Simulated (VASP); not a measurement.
GaAs: dielectric tensor with r2SCAN

GaAs:

```
CELL_PARAMETERS angstrom
0.00000 2.83309 2.83309
2.83309 0.00000 2.83309
2.83309 2.83309 0.00000
ATOMIC_POSITIONS crystal
Ga 0.00000 0.00000 0.00000
As 0.25000 0.25000 0.25000
```

```json
{"Program": "VASP 6.6.1", "Task": "dielectric tensor", "Functional": "r2SCAN", "Potentials or basis": "VASP PAW PBE potentials, release 64 (Ga_d, As)", "Cutoff": "520 eV", "k mesh": "6 × 6 × 6", "Occupations": "gaussian, width 0.01 eV", "Spin": "no spin polarisation", "Dipole correction": "no", "Further INCAR settings": "ALGO = Normal; EDIFF = 1e-08"}
```

```yaml
Band_gap_on_the_k_mesh: 0.94 eV
Electronic_dielectric_tensor_diagonal: 11.03
Born_charges_mean_of_the_diagonal: Ga +2.14; As -2.14 e
```

Levels at points of the mesh, in eV from the valence-band top:
```csv
k point,band 6,band 7,band 8,band 9,band 10,band 11,band 12,band 13
"(0.00, 0.00, 0.00)",-13.16,0.00,0.00,0.00,0.94,4.04,4.04,4.04
"(0.50, 0.00, 0.00)",-11.33,-6.78,-1.18,-1.18,1.34,4.98,4.98,8.28
"(0.50, 0.50, 0.00)",-10.56,-6.96,-2.75,-2.75,1.76,1.95,10.81,10.81
```

Electronic dielectric tensor:
```
11.03  0.00  0.00
 0.00 11.03  0.00
 0.00  0.00 11.03
```

Born effective charge tensors (e):
atom 1, Ga
```
2.14 0.00 0.00
0.00 2.14 0.00
0.00 0.00 2.14
```
atom 2, As
```
-2.14  0.00  0.00
 0.00 -2.14  0.00
 0.00  0.00 -2.14
```

Dipole moments of the cell (e·Å, modulo the quantum; the electronic one includes what the last applied field induces): ionic 7.083, 7.083, 7.083; electronic 0.021, 0.021, 0.046

Run time: 44 min on 1 thread of Intel(R) Xeon(R) 6975P-C (Granite Rapids) (shared host), peak memory 0.32 GiB.

 A k mesh can miss the band edges.

Refining the calculation:

The output of the VASP run above holds a warning:

```
One or more components of EFIELD_PEAD are too large for comfort. In
all probability, you are too near to the onset of Zener tunneling.
Possible SOLUTIONS:
) Choose a smaller electric field.
) Use a less dense grid of k-points.
```

The finite field is too strong for this gap and k mesh. Near the onset of Zener tunnelling the polarised state is no longer stable, and the response needn't be linear. A weaker field also needs a tight EDIFF, as the signal shrinks with it.

So the calculation was run again with this line in the INCAR, and nothing else changed:

```
EFIELD_PEAD = 0.002 0.002 0.002
```

The warning no longer appears.

|  | first run | second run |
| --- | --- | --- |
| electronic dielectric constant, mean of the diagonal | 11.03 | 10.81 |
| largest Born charge in size, mean of the diagonal (e) | 2.14 | 2.12 |

With the change the dielectric constant falls by 0.22 (2.0 %). The weaker field's signal is nearer the noise of the electronic convergence, so the difference is a guide to the uncertainty rather than a correction.

Both runs used VASP 6.6.1, the later one in a build with local bug fixes that don't change this comparison. The second took 9.5 min on one core of an Intel Xeon 6975P-C, on a shared host.

The run was launched with:

```sh
cat potpaw_PBE.64/Ga_d/POTCAR potpaw_PBE.64/As/POTCAR > POTCAR
mpirun -np 1 vasp_std > vasp.out
```
